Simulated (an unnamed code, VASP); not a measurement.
## Two plane-wave programs on MgO

```
CELL_PARAMETERS angstrom
2.10850 2.10850 0.00000
-2.10850 2.10850 0.00000
0.00000 2.10850 2.10850
ATOMIC_POSITIONS crystal
Mg 0.00000 0.00000 0.00000
O 0.50000 0.50000 0.00000
```

Alike in both runs: task relaxation of cell and atoms; functional LDA; k mesh 14 × 14 × 14; occupations fermi-dirac, width 0.05 eV; no spin polarisation.

|  | VASP | unnamed code |
| --- | --- | --- |
| version | VASP 6.6.1 | unnamed code |
| potentials or method | VASP PAW LDA potentials, release 64 (Mg_sv, O) | PAW with the unnamed code's default frozen-core files, scalar-relativistic |
| plane-wave cutoff (eV) | 600 | 420 |
| valence electrons in the cell | 16 | 16 |

VASP gave:

```
gap on the k mesh at the Fermi level, each at its own relaxed structure (eV) : 5.04
relaxed volume (Å³/atom)                                                     : 9.01
relaxed cell length with the largest relative difference (Å)                 : 2.943
```

What did the unnamed code give for the same quantities?

gap on the k mesh at the Fermi level, each at its own relaxed structure (eV): 5.03; relaxed volume (Å³/atom): 8.99; relaxed cell length with the largest relative difference (Å): 2.941.

LDA's correlation is that of Perdew and Zunger in VASP and of Perdew and Wang (1992) in the unnamed code.

Noted on VASP's run: the cutoff is short for stress, so the pressure is rough.

Follow-up:

A setting needs another look in the VASP run above. ENCUT = 600 eV leaves little margin over the default cutoff (ENMAX) of the Mg_sv potential. An incomplete basis shows most in the stress, where it acts as a false pressure (Pulay stress), and so also in a relaxed cell. The usual choice for stresses is about 1.3 times the largest ENMAX.

The run was repeated with this line in the INCAR, and nothing else changed:

```
ENCUT = 650
```

|  | first run | second run |
| --- | --- | --- |
| relaxed volume per atom (Å³) | 9.01 | 8.99 |
| relaxed length of the first cell vector (Å) | 2.943 | 2.941 |
| gap on the k mesh (eV) | 5.04 | 5.06 |

Here the values hardly move, which could only be known by checking.

Both runs used VASP 6.6.1, the later one in a build with local bug fixes that don't change this comparison.

Launch commands:

- VASP: `mpirun -np 1 vasp_std > vasp.out`
- unnamed code: `dft run input.yaml --threads 1 --pin off --max-ram 3072MiB --backend cpu --events-out ev --progress --plain --runs-dir out`
